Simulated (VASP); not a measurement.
# Native point defects of InSe, part 8 of 12

Aim: formation energies of the vacancies and antisites of InSe, in the two limits of its composition. The start is a cell from a database of measured crystal structures.

VASP 6.6.1, plane waves and PAW; the level of theory is named at each step.

So far. Step 9 (Relaxing the defect, 31 atoms, charge -1, defect In …): The 4 first neighbours (In and Se) lie 2.69 Å from the site on average (2.66 to 2.77) in the perfect crystal and 1.97 Å on average after the relaxation (-26.8 %, spread from 1.28 to 2.25 Å).

The database entry behind the starting cell differs from later determinations by our own check (c about 1.7 % long), so it need not match the best structure at ambient conditions.

### Step 10. The defect cell, 31 atoms, charge -3, defect In vacancy

Level of this step: PBEsol; plane waves and PAW (In, Se) (VASP).

This cell carries charge -3, set by NELECT and balanced by a uniform background.

INCAR

```
SYSTEM = In15Se16
PREC = Normal
ENCUT = 300
EDIFF = 1E-05
NELM = 120
ISMEAR = 0
SIGMA = 0.05
LREAL = Auto
ALGO = Fast
GGA = PS
NELECT = 144
LORBIT = 11
LWAVE = True
LCHARG = .FALSE.
NCORE = 8
IBRION = 2
NSW = 50
ISIF = 2
EDIFFG = -0.03
POTIM = 0.4
MAXMIX = 40
ISYM = 0
```

POSCAR

```
In15Se16
1.0
    8.0572075968      0.0000000000      0.0000000000
   -4.0286037984      6.9777464624      0.0000000000
    0.0000000000      0.0000000000     17.0140360012
In Se
15 16
Direct
    0.3333333300      0.6666666700      0.8314070600
    0.8333333300      0.1666666700      0.8314070600
    0.8333333300      0.6666666700      0.8314070600
    0.1666666700      0.3333333300      0.3314070600
    0.1666666700      0.8333333300      0.3314070600
    0.6666666700      0.3333333300      0.3314070600
    0.6666666700      0.8333333300      0.3314070600
    0.3347440800      0.1680879200      0.6693167700
    0.3333333300      0.6666666700      0.6685929400
    0.8333333300      0.1666666700      0.6685929400
    0.8333333300      0.6666666700      0.6685929400
    0.1666666700      0.3333333300      0.1685929400
    0.1666666700      0.8333333300      0.1685929400
    0.6666666700      0.3333333300      0.1685929400
    0.6666666700      0.8333333300      0.1685929400
    0.3333333300      0.1666666700      0.4070062300
    0.3333333300      0.6666666700      0.4070062300
    0.8333333300      0.1666666700      0.4070062300
    0.8333333300      0.6666666700      0.4070062300
    0.1670838800      0.3321278600      0.9056466800
    0.1686567400      0.8324875200      0.9066910600
    0.6676717600      0.3361273700      0.9051260100
    0.6666666700      0.8333333300      0.9070062300
    0.3333333300      0.1666666700      0.0929937700
    0.3333333300      0.6666666700      0.0929937700
    0.8333333300      0.1666666700      0.0929937700
    0.8333333300      0.6666666700      0.0929937700
    0.1666666700      0.3333333300      0.5929937700
    0.1666666700      0.8333333300      0.5929937700
    0.6666666700      0.3333333300      0.5929937700
    0.6666666700      0.8333333300      0.5929937700
```

KPOINTS

```
Automatic mesh
0
Gamma
2 2 1
0 0 0
```

Potentials, in the order of the species: In and Se (PBE family, release 64).

The run is started by

```
mpirun -np 8 vasp_std
```

The log of the run:

```text
[... set-up lines as in an earlier step ...]
 entering main loop
       N       E                     dE             d eps       ncg     rms          rms(c)
DAV:   1     0.622306748460E+03    0.62231E+03   -0.38036E+04   720   0.841E+02
DAV:   2    -0.406217665600E+02   -0.66293E+03   -0.63717E+03   848   0.170E+02
DAV:   3    -0.112953808327E+03   -0.72332E+02   -0.71392E+02   816   0.612E+01
DAV:   4    -0.115106141532E+03   -0.21523E+01   -0.21242E+01   872   0.110E+01
DAV:   5    -0.115167586263E+03   -0.61445E-01   -0.61227E-01   864   0.171E+00BRMIX: very serious problems
 the old and the new charge density differ
 old charge density:   141.00000 new  144.00000
    0.187E+01
RMM:   6    -0.109742031688E+03    0.54256E+01   -0.92172E+00   704   0.506E+00    0.112E+01
RMM:   7    -0.109856200164E+03   -0.11417E+00   -0.84015E+00   704   0.444E+00    0.625E+00
RMM:   8    -0.109236143847E+03    0.62006E+00   -0.79808E-01   716   0.193E+00    0.343E+00
RMM:   9    -0.109253083788E+03   -0.16940E-01   -0.18713E+00   772   0.217E+00    0.136E+00
[...]
RMM:  21    -0.109019076536E+03    0.41830E-05   -0.92481E-06   393   0.532E-03
   1 F= -.10901908E+03 E0= -.10900700E+03  d E =-.109019E+03
[... from here on, the cycles between the ionic steps are left out ...]
   2 F= -.10927039E+03 E0= -.10925980E+03  d E =-.251315E+00
   4 F= -.10947300E+03 E0= -.10946273E+03  d E =-.486994E-01
   7 F= -.10957351E+03 E0= -.10956384E+03  d E =-.542064E-01
  10 F= -.10962499E+03 E0= -.10961535E+03  d E =-.128176E-01
  13 F= -.10964236E+03 E0= -.10963271E+03  d E =-.129325E-01
[... 6 lines left out ...]
  34 F= -.10977103E+03 E0= -.10975294E+03  d E =-.286306E-02
  37 F= -.10977408E+03 E0= -.10975570E+03  d E =-.127632E-02
  40 F= -.10977832E+03 E0= -.10975929E+03  d E =-.245259E-02
  43 F= -.10977974E+03 E0= -.10976054E+03  d E =-.131406E-02
  44 F= -.10978042E+03 E0= -.10976118E+03  d E =-.683407E-03
  45 F= -.10978133E+03 E0= -.10976197E+03  d E =-.158488E-02
[...]
reached required accuracy - stopping structural energy minimisation
 writing wavefunctions
```

Elapsed: 5 min, on 8 MPI ranks of AMD EPYC 7R43, shared host; peak memory 0.93 GiB; 40 min of CPU time.

OUTCAR, selected parts (step 10):

```text
  Total       24.2023429     24.2024451     18.9413336      0.0045541     -0.0087991     -0.0001386
  in kB       40.5378682     40.5380394     31.7259071      0.0076279     -0.0147382     -0.0002321
  external PRESSURE =      37.6006049 kB  Pullay stress =       0.0000000 kB

 POSITION                                       TOTAL-FORCE (eV/Angst)
 -----------------------------------------------------------------------------------
      0.04056      4.67724     14.13716         0.008540     -0.009547     -0.022681
      6.04709      1.11241     14.13643        -0.004253      0.002451     -0.011416
      3.99091      4.67662     14.13605        -0.007446      0.000443     -0.007417
      0.01196      2.31864      5.55383        -0.002202     -0.001299      0.015468
     -2.01369      5.83374      5.55700         0.004369      0.001434     -0.001366
      4.01462      2.31790      5.55735         0.000635      0.004459      0.005088
      2.01655      5.81116      5.56041        -0.006327      0.006268     -0.006424
      2.01589      1.15029     12.74840         0.004068      0.012083      0.005225
      0.04330      4.68577     11.37563         0.004816     -0.004087      0.017227
      6.04732      1.11557     11.37721        -0.001120     -0.004599      0.000418
      3.98607      4.68564     11.37706        -0.009257     -0.018941     -0.001617
      0.02163      2.31763      2.77792         0.003120      0.003317     -0.013297
     -2.01715      5.83555      2.77724         0.004516     -0.004602      0.010384
      4.01045      2.32014      2.78042        -0.006364     -0.006479     -0.009501
[...]
-----------------------------------------------------------------------------------
    total drift:                               -0.001917      0.017345      0.008477

  FREE ENERGIE OF THE ION-ELECTRON SYSTEM (eV)
  ---------------------------------------------------
  free  energy   TOTEN  =      -109.7813258754 eV

  energy  without entropy=     -109.7426121353  energy(sigma->0) =     -109.76196901

[... 2 parts as in an earlier step ...]

[... 2 further parts left out ...]
[key lines of the parts left out:]
E-fermi :   3.2392
```

Step by step (22 of 45):

```tsv
step	energy less that of the first step (eV)	largest force (eV/Å)
1	0.0000	1.4012
3	-0.4052	0.5618
5	-0.5002	0.3044
7	-0.5544	0.2735
9	-0.5931	0.2107
11	-0.6103	0.1807
14	-0.6308	0.1707
16	-0.6435	0.0928
18	-0.6538	0.1095
20	-0.6638	0.1225
22	-0.6792	0.1408
24	-0.6803	0.1678
26	-0.7142	0.1926
28	-0.7378	0.1650
30	-0.7456	0.0913
32	-0.7491	0.0915
35	-0.7535	0.0620
37	-0.7550	0.0672
39	-0.7577	0.0537
41	-0.7593	0.0440
43	-0.7607	0.0444
45	-0.7622	0.0260
```

The atoms that moved most (Å):

```tsv
atom	dx	dy	dz	length
In8	-0.004	-0.023	1.361	1.361
Se28	0.206	-0.109	0.413	0.474
Se30	-0.198	-0.112	0.413	0.472
Se22	-0.196	-0.135	-0.384	0.452
Se20	0.195	-0.107	-0.389	0.449
Se21	-0.018	0.225	-0.387	0.448
Se29	-0.001	0.222	0.384	0.444
Se31	0.000	0.004	-0.146	0.146
```

The relaxed structure:

```cif
data_structure
_symmetry_space_group_name_H-M 'P 1'
_symmetry_Int_Tables_number 1
_cell_length_a 8.0572
_cell_length_b 8.0572
_cell_length_c 17.0140
_cell_angle_alpha 90.000
_cell_angle_beta 90.000
_cell_angle_gamma 120.000
_cell_volume 956.55
loop_
_atom_site_label
_atom_site_type_symbol
_atom_site_fract_x
_atom_site_fract_y
_atom_site_fract_z
_atom_site_occupancy
In1 In 0.34019 0.67031 0.83091 1
In2 In 0.83023 0.15942 0.83087 1
In3 In 0.83043 0.67022 0.83085 1
In4 In 0.16763 0.33229 0.32643 1
In5 In 0.16810 0.83605 0.32661 1
In6 In 0.66436 0.33218 0.32663 1
In7 In 0.66669 0.83281 0.32681 1
In8 In 0.33262 0.16485 0.74929 1
In9 In 0.34114 0.67153 0.66860 1
In10 In 0.83049 0.15987 0.66870 1
In11 In 0.83048 0.67151 0.66869 1
In12 In 0.16876 0.33215 0.16327 1
In13 In 0.16780 0.83631 0.16323 1
In14 In 0.66400 0.33251 0.16342 1
In15 In 0.66669 0.83378 0.16307 1
Se16 Se 0.33334 0.16709 0.40432 1
Se17 Se 0.33257 0.66628 0.40252 1
Se18 Se 0.83334 0.16685 0.40255 1
Se19 Se 0.83409 0.66649 0.40256 1
Se20 Se 0.18368 0.31680 0.88275 1
Se21 Se 0.18261 0.86479 0.88397 1
Se22 Se 0.63375 0.31681 0.88253 1
Se23 Se 0.66677 0.83291 0.91459 1
Se24 Se 0.33344 0.16633 0.08513 1
Se25 Se 0.33251 0.66657 0.08759 1
Se26 Se 0.83421 0.16822 0.08775 1
Se27 Se 0.83366 0.66646 0.08760 1
Se28 Se 0.18438 0.31767 0.61728 1
Se29 Se 0.18254 0.86522 0.61557 1
Se30 Se 0.63402 0.31729 0.61726 1
Se31 Se 0.66700 0.83395 0.58443 1
```

The run ended after 45 ionic steps, 0.762 eV below its first step, once the forces on the free atoms met EDIFFG = -0.03.

The 4 first neighbours (In and Se) lie 2.69 Å from the site on average (2.66 to 2.77) in the perfect crystal and 2.06 Å on average after the relaxation (-23.3 %, spread from 1.31 to 2.32 Å).

Levels at the Fermi energy are partly filled: the carrier is shared among close levels or spread over a band.

### Step 11. Energies of this defect, 31 atoms, defect vacancy, element In

This step: point defect, PBEsol; plane waves and PAW (VASP 6.6.1).

This step runs nothing: it gathers the runs above.

This step gave:

* formation energy of the neutral defect: 2.897 eV
* gap of the perfect supercell, on its mesh: 0.3880 eV
* dielectric constant in the correction: 15.40
* host formation enthalpy: -0.4549 eV/atom

The formation energy is the energy of the relaxed defect cell less that of the perfect cell, with each removed atom booked to its reference and each added atom taken from it. For charge q, q times the Fermi level (the perfect cell's valence-band top plus E_F) and an image-charge term are added.

References, in eV an atom: In -2.971 (crystal I4/mmm) and Se -3.850 (crystal P3_121). They were run at the supercell's cutoff and functional, without U, and count both elements from their own phases.

Atoms lie up to 2.23 Å apart between the charge states, so they relaxed to different structures, or to copies of one under the host's symmetry, and each may be only a local minimum.

By charge state:

```tsv
charge	formation energy, Fermi level at the valence-band top (eV)	of which image charge (eV)	shift of the far core potentials (eV)	moment (μB)	largest move from the displaced start (Å)
-1	2.169	0.066	-0.818	no spin	1.36
0	2.897	0.000	-0.474	0.46	0.88
```

The image-charge term is the point-charge Madelung energy over a dielectric constant of 15.40 (electrons and ions), scaled by 1 − (1 − 1/ε)/3. The potential shift aligns the single-particle levels and is not added to the energies; levels within 0.4 eV of an edge, or in cells whose shift exceeds 0.2 eV, are left out, since at this cell size they may be band states; some may be the defect's own. The shift reaches 0.82 eV here; since it is left out, levels between charges can be wrong by as much, and with them the order of the charges.

Levels between neighbouring charges run, above the valence-band top: (0/-1) at -0.73 eV. The gap of the perfect cell on its mesh is 0.39 eV; a level outside it means that one of its two charges is never the lower one for a Fermi level in the gap.

### Step 12. The defect cell, 31 atoms, charge 0, defect Se vacancy

This step: PBEsol; plane waves and PAW (In, Se) (VASP 6.6.1).

System of this step: In16Se15. The cell holds 31 atoms: 16 In and 15 Se. Cell: a = 8.057 Å, b = 8.057 Å, c = 17.014 Å, α = 90.0°, β = 90.0°, γ = 120.0°. It derives from InSe. Nearest the centre at fractional (0.333, 0.167, 0.407): In6 at 2.68 Å, In7 at 2.68 Å, In5 at 2.73 Å, Se28 at 3.93 Å, Se30 at 3.93 Å, Se29 at 3.93 Å, Se18 at 4.03 Å, Se17 at 4.03 Å.

Edit INCAR of step 10 so:

```diff
@@ -1,2 +1,2 @@
-SYSTEM = In15Se16
+SYSTEM = In16Se15
 PREC = Normal
@@ -10,6 +10,5 @@
 GGA = PS
-NELECT = 144
 LORBIT = 11
 LWAVE = True
-LCHARG = .FALSE.
+LCHARG = .TRUE.
 NCORE = 8
```

Edit POSCAR of step 10 so:

```diff
@@ -1,2 +1,2 @@
-In15Se16
+In16Se15
 1.0
@@ -6,4 +6,5 @@
 In Se
-15 16
+16 15
 Direct
+    0.3333333300      0.1666666700      0.8314070600
     0.3333333300      0.6666666700      0.8314070600
@@ -11,7 +12,7 @@
     0.8333333300      0.6666666700      0.8314070600
-    0.1666666700      0.3333333300      0.3314070600
-    0.1666666700      0.8333333300      0.3314070600
-    0.6666666700      0.3333333300      0.3314070600
+    0.1575393700      0.3323926600      0.3292102000
+    0.1627701700      0.8309933600      0.3308493400
+    0.6704404000      0.3378155000      0.3311804200
     0.6666666700      0.8333333300      0.3314070600
-    0.3347440800      0.1680879200      0.6693167700
+    0.3333333300      0.1666666700      0.6685929400
     0.3333333300      0.6666666700      0.6685929400
@@ -23,3 +24,2 @@
     0.6666666700      0.8333333300      0.1685929400
-    0.3333333300      0.1666666700      0.4070062300
     0.3333333300      0.6666666700      0.4070062300
@@ -27,5 +27,5 @@
     0.8333333300      0.6666666700      0.4070062300
-    0.1670838800      0.3321278600      0.9056466800
-    0.1686567400      0.8324875200      0.9066910600
-    0.6676717600      0.3361273700      0.9051260100
+    0.1666666700      0.3333333300      0.9070062300
+    0.1666666700      0.8333333300      0.9070062300
+    0.6666666700      0.3333333300      0.9070062300
     0.6666666700      0.8333333300      0.9070062300
```

KPOINTS is that of step 10.

The run is started by

```
mpirun -np 8 vasp_std
```

The log of the run:

```text
[... set-up lines as in an earlier step ...]
 entering main loop
       N       E                     dE             d eps       ncg     rms          rms(c)
DAV:   1     0.586646858422E+03    0.58665E+03   -0.35943E+04   680   0.829E+02
DAV:   2    -0.482351878658E+02   -0.63488E+03   -0.61467E+03   835   0.168E+02
DAV:   3    -0.118905769664E+03   -0.70671E+02   -0.69916E+02   784   0.615E+01
DAV:   4    -0.121081061776E+03   -0.21753E+01   -0.21537E+01   872   0.112E+01
[...]
RMM:  13    -0.117252307899E+03    0.22450E-04   -0.77005E-04   720   0.519E-02    0.253E-02
RMM:  14    -0.117252331276E+03   -0.23377E-04   -0.19453E-04   717   0.236E-02    0.185E-02
RMM:  15    -0.117252331858E+03   -0.58168E-06   -0.18443E-05   427   0.907E-03
   1 F= -.11725233E+03 E0= -.11725232E+03  d E =-.117252E+03
[... from here on, the cycles between the ionic steps are left out ...]
   2 F= -.11729152E+03 E0= -.11729152E+03  d E =-.391892E-01
   3 F= -.11735762E+03 E0= -.11735762E+03  d E =-.105289E+00
   5 F= -.11739753E+03 E0= -.11739753E+03  d E =-.355412E-01
   7 F= -.11740070E+03 E0= -.11740068E+03  d E =-.387151E-01
   9 F= -.11748943E+03 E0= -.11748943E+03  d E =-.293198E-01
[... 8 lines left out ...]
  25 F= -.11765912E+03 E0= -.11765912E+03  d E =-.425820E-03
 trial-energy change:   -0.000426  1 .order   -0.000396   -0.000609   -0.000183
 step:   3.6424(harm=  3.6424)  dis= 0.00715  next Energy=  -117.659124 (dE=-0.435E-03)
 reached required accuracy - stopping structural energy minimisation
 writing wavefunctions
```

Elapsed: 2.5 min, on 8 MPI ranks; peak memory 0.85 GiB.

Parts of OUTCAR (step 12):

```text
  Total       -2.9060353     -2.9723849     -1.4865260     -0.0319843     -0.0054972     -0.0002554
  in kB       -4.8674823     -4.9786150     -2.4898662     -0.0535723     -0.0092076     -0.0004279
  external PRESSURE =      -4.1119878 kB  Pullay stress =       0.0000000 kB

 POSITION                                       TOTAL-FORCE (eV/Angst)
 -----------------------------------------------------------------------------------
      2.01335      1.16336     14.15765         0.000235     -0.000125     -0.008669
     -0.00120      4.65193     14.14096         0.002182      0.001728     -0.008503
      6.04228      1.16378     14.14073        -0.000846     -0.002946     -0.006972
      4.02904      4.65187     14.13935        -0.002914      0.001185     -0.009755
      0.29171      2.15419      5.70656         0.006953      0.000750      0.008879
     -2.01851      6.18371      5.72004         0.008917     -0.004950      0.009924
      3.71351      2.14482      5.71816         0.002838     -0.001345      0.007317
      2.00869      5.81263      5.66575        -0.003958      0.000128      0.011762
      2.01327      1.16320     11.38581        -0.000935     -0.000004     -0.001972
      0.00372      4.65488     11.36058         0.001949      0.001291      0.002321
      6.04217      1.15800     11.36057        -0.000148     -0.002973      0.000968
      4.02296      4.65502     11.35908        -0.003323      0.002022      0.000742
      0.10224      2.26403      2.86978        -0.011904      0.004804      0.010418
     -2.01648      5.93624      2.88561        -0.002552     -0.005276     -0.001489
[...]
-----------------------------------------------------------------------------------
    total drift:                               -0.006433      0.009088      0.022415

  FREE ENERGIE OF THE ION-ELECTRON SYSTEM (eV)
  ---------------------------------------------------
  free  energy   TOTEN  =      -117.6591152895 eV

  energy  without entropy=     -117.6591152761  energy(sigma->0) =     -117.65911528

[... 2 parts as in an earlier step ...]

[... 2 further parts left out ...]
[key lines of the parts left out:]
E-fermi :   2.4831
```

The steps of the relaxation (22 of 25):

```tsv
step	energy less that of the first step (eV)	largest force (eV/Å)
1	0.0000	0.5644
2	-0.0392	0.4858
3	-0.1053	0.4282
4	-0.1097	0.4892
6	-0.1994	0.3130
7	-0.1484	0.5908
8	-0.2078	0.3269
9	-0.2371	0.2351
10	-0.2663	0.2598
11	-0.2681	0.3088
12	-0.2959	0.2841
14	-0.3449	0.2182
15	-0.3719	0.1930
16	-0.3809	0.2017
17	-0.3918	0.1267
18	-0.3976	0.1526
19	-0.4014	0.0784
20	-0.4022	0.0856
22	-0.4051	0.0618
23	-0.4063	0.0448
24	-0.4064	0.0520
25	-0.4068	0.0187
```

The atoms that moved most (Å):

```tsv
atom	dx	dy	dz	length
In5	0.361	-0.165	0.105	0.411
In7	-0.327	-0.212	0.083	0.399
In6	0.018	0.385	0.091	0.396
Se24	0.001	-0.003	-0.204	0.204
Se19	0.048	-0.029	-0.149	0.159
Se17	-0.057	-0.027	-0.140	0.154
Se18	-0.004	0.056	-0.141	0.152
In15	-0.107	-0.062	0.015	0.125
```

The relaxed structure:

```
In Se
1.0
     8.05721    0.00000    0.00000
    -4.02860    6.97775    0.00000
     0.00000    0.00000   17.01404
In Se
16 15
Cartesian
  2.0133 1.1634 14.1577
  -0.0012 4.6519 14.1410
  6.0423 1.1638 14.1407
  4.0290 4.6519 14.1393
  0.2917 2.1542 5.7066
  -2.0185 6.1837 5.7200
  3.7135 2.1448 5.7182
  2.0087 5.8126 5.6657
  2.0133 1.1632 11.3858
  0.0037 4.6549 11.3606
  6.0422 1.1580 11.3606
  4.0230 4.6550 11.3591
  0.1022 2.2640 2.8698
  -2.0165 5.9362 2.8856
  3.9213 2.2637 2.8833
  2.0100 5.8126 2.9300
  -0.0569 4.6251 6.7846
  6.0388 1.2188 6.7836
  4.0765 4.6227 6.7761
  -0.0045 2.3285 15.4349
  -2.0150 5.8106 15.4345
  4.0318 2.3287 15.4341
  2.0143 5.8147 15.4350
  2.0153 1.1604 1.3779
  -0.0257 4.6402 1.6835
  6.0383 1.1839 1.6834
  4.0474 4.6390 1.6884
  0.0079 2.3214 10.0798
  -2.0148 5.8251 10.0794
  4.0192 2.3210 10.0798
  2.0131 5.8153 10.0701
```

The run ended after 25 ionic steps, 0.407 eV below its first step, once the forces on the free atoms met EDIFFG = -0.03.

The 3 first neighbours (In) lie 2.66 Å from the site in the perfect crystal and 2.32 Å on average after the relaxation (-12.6 %).

### Rerun: a relaxation that ran out of steps

The relaxation behind the formation energy of the neutral defect ended at its limit of NSW = 50 steps, with a force of 0.053 eV/Å left where EDIFFG asks for 0.03. VASP then ends normally. The only sign is that its log lacks the line "reached required accuracy", and the last energy was used as if it were relaxed.

Below, "first run" is the relaxation of In15Se16 at PBEsol with no NELECT, whose input and log are not printed here. The rerun goes on from that run's CONTCAR, with more steps and a tighter EDIFF for cleaner forces, until it meets the threshold. Where a run used up its steps again, the next went on with the other optimiser (IBRION = 2 in place of 1, or the reverse). It then goes on with the threshold halved each time, to test it. Changes from the first run's INCAR to the last run's:

```diff
-EDIFF = 1E-05
+EDIFF = 1E-06
-NSW = 50
+NSW = 200
-EDIFFG = -0.03
+EDIFFG = -0.015
+NELMIN = 5
+KPAR = 2
```

KPAR sets how the ranks divide the work, and VASP may round the number of bands up to suit it. Started by `mpirun -np 16 vasp_std`, the last run ends with:

```text
RMM:   3    -0.117880110119E+03   -0.53552E-05   -0.49099E-05  1484   0.184E-02    0.345E-03
RMM:   4    -0.117880110650E+03   -0.53083E-06   -0.59415E-06  1160   0.626E-03    0.107E-03
RMM:   5    -0.117880110794E+03   -0.14358E-06   -0.95482E-07   822   0.254E-03
   8 F= -.11788011E+03 E0= -.11787358E+03  d E =-.113523E-03  mag=     0.4011
 BRION: g(F)=  0.332E-04 g(S)=  0.000E+00 retain N=  5 mean eig= 5.48
 eig:   7.849  7.849  2.069  4.825  4.825
 reached required accuracy - stopping structural energy minimisation
 writing wavefunctions
```

The runs side by side:

| run | EDIFFG | largest force on a free atom (eV/Å) | energy (eV) | formation energy of the neutral defect (eV) | wall time |
| --- | --- | --- | --- | --- | --- |
| first run | -0.03 | 0.053 | -117.827 | 2.897 | 8.5 min on 8 ranks |
| continued | -0.03 | 0.028 | -117.873 | 2.852 | 36 min on 16 ranks, 2 runs |
| continued, tighter | -0.015 | 0.014 | -117.874 | 2.851 | 8.1 min on 16 ranks |

The last two rows agree within 0.001 eV, so the tabulated values have converged to about that. The first run was on 8 MPI ranks of AMD EPYC 7R43 (Zen 3), shared host. The later ones used another build of VASP 6.6.1, on AMD EPYC (Zen 3 and Zen 4) in virtual machines on shared hosts, so their times compare only roughly.

The formation energy of the neutral defect goes from 2.897 to 2.851 eV, and the new value replaces the first. The atoms have moved on from the geometry described above, and other results on that geometry weren't redone in this section.

[end of part 8 of 12]

[Lines on the potential files, build, host, timing and source positions are cut from VASP's logs without a mark.]

[Logs are printed without paths, hosts, clocks, repeated set-up lines and the standing remarks that a program may print on its own settings, such as how far it seeks lower states.]

[Hosts, paths, dates, database ids (printed as entryN), source tags and the programs' standing remarks are cut or masked in the printed files.]

[In band tables of VASP the shares of atoms and orbitals are scaled to a sum of 1 inside the atoms' spheres.]

[Runs that stopped without an error message from VASP are left out.]
